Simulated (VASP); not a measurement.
The system is CsSi4Sb2.

```
Cs Si Sb
1.0
     6.21201    0.00000    0.00000
     0.00000    6.21201    0.00000
     0.00000    0.00000    4.92052
Cs Si Sb
1 4 2
Direct
  0.50000 0.50000 0.00000
  0.85123 0.50000 0.00000
  0.14877 0.50000 0.00000
  0.50000 0.85123 0.00000
  0.50000 0.14877 0.00000
  0.50000 0.50000 0.50000
  0.00000 0.00000 0.00000
```

The cell was generated, and may not be a known phase.

- Program: VASP 6.6.1
- Task: relaxation of cell and atoms
- Functional: PBE
- Potentials or basis: VASP PAW PBE potentials, release 64 (Cs_sv, Si, Sb)
- Cutoff: 500 eV
- k mesh: 3 × 3 × 3
- Occupations: gaussian, width 0.2 eV
- Spin: no spin polarisation

At the start: pressure 37.0 GPa; volume 27.13 Å³/atom.

Task: Where does the relaxation end?

Result: Over 15 steps the energy falls by 1897.2 meV/atom and the volume is 71.45 Å³/atom (+163.4 %); space group P4/mmm (No. 123, to 0.1 Å) before and after.

The path:
```csv
step,energy change (eV),largest force (eV/Å),pressure (GPa),volume (Å³)
1,0.0000,2.4378,37.02,189.88
2,-9.7777,2.7680,-0.05,416.99
3,-10.1687,2.7677,2.41,315.29
4,-10.1616,2.8358,1.10,345.36
5,-10.1887,2.8017,1.50,332.63
6,-12.2377,2.1939,0.52,373.35
7,-12.8759,0.8616,1.39,420.84
8,-12.9039,0.0882,1.11,410.89
9,-12.9069,0.0929,1.17,413.00
10,-13.1667,0.1176,0.46,454.20
11,-13.2637,0.3005,-0.24,512.82
12,-13.2687,0.2691,-0.12,500.69
13,-13.2734,0.2763,0.04,501.22
14,-13.2766,0.0599,-0.02,501.02
15,-13.2804,0.0252,-0.05,500.15
```

Final structure:
```yaml
crystal:
  lattice:
    - [8.56191, 0.00000, 0.00000]
    - [0.00000, 8.56191, 0.00000]
    - [0.00000, 0.00000, 6.82272]
  atoms:
    - { symbol: Cs, position: [0.50000, 0.50000, 0.00000] }
    - { symbol: Si, position: [0.87345, 0.50000, 0.00000] }
    - { symbol: Si, position: [0.12655, 0.50000, 0.00000] }
    - { symbol: Si, position: [0.50000, 0.87345, 0.00000] }
    - { symbol: Si, position: [0.50000, 0.12655, 0.00000] }
    - { symbol: Sb, position: [0.50000, 0.50000, 0.50000] }
    - { symbol: Sb, position: [0.00000, 0.00000, 0.00000] }
```

Caveat: the k points lie up to 0.31 Å⁻¹ apart in the final cell, too coarse for converged energies and pressures of a metal; the volume moved by over 15 % at a fixed basis, so the end points are rough; the highest band isn't always empty, so the run may have too few bands; an odd number of electrons without spin polarisation forces a metal; a magnetic or distorted state may lie lower.

The PBE cell relaxation behind this (7 atoms in its input) took 9.5 min of wall time on one MPI rank of Intel Xeon 8481C. Command: `mpirun -np 1 vasp_std > vasp.out`. The host was shared with other jobs.

Follow-up:

There is a warning in the output of the VASP run above:

```
Your highest band is occupied at some k-points! Unless you are
performing a calculation for an insulator or semiconductor, without
unoccupied bands, you have included TOO FEW BANDS!! Please increase
the parameter NBANDS in file INCAR to ensure that the highest band
is unoccupied at all k-points. It is always recommended to include
a few unoccupied bands to accelerate the convergence of
molecular-dynamics runs (even for insulators or semiconductors),
since the presence of unoccupied bands improves wavefunction
prediction and helps to suppress 'band-crossings'.
```

With 21 bands the highest one wasn't always empty. A run without an empty band can't tell whether further states should be occupied, and if they should, its results are off.

So the calculation was run again with this line in the INCAR, and nothing else changed:

```
NBANDS = 30
```

The warning no longer appears.

|  | first run | second run |
| --- | --- | --- |
| relaxed volume per atom (Å³) | 71.45 | 71.43 |
| relaxed length of the first cell vector (Å) | 8.562 | 8.562 |
| relaxed length of the third cell vector (Å) | 6.823 | 6.820 |

Here the values hardly move, which could only be known by checking.

Both runs used VASP 6.6.1, the later one in a build with local bug fixes. The second took 6.1 min on one core of an Intel Xeon 6975P-C, on a shared host.
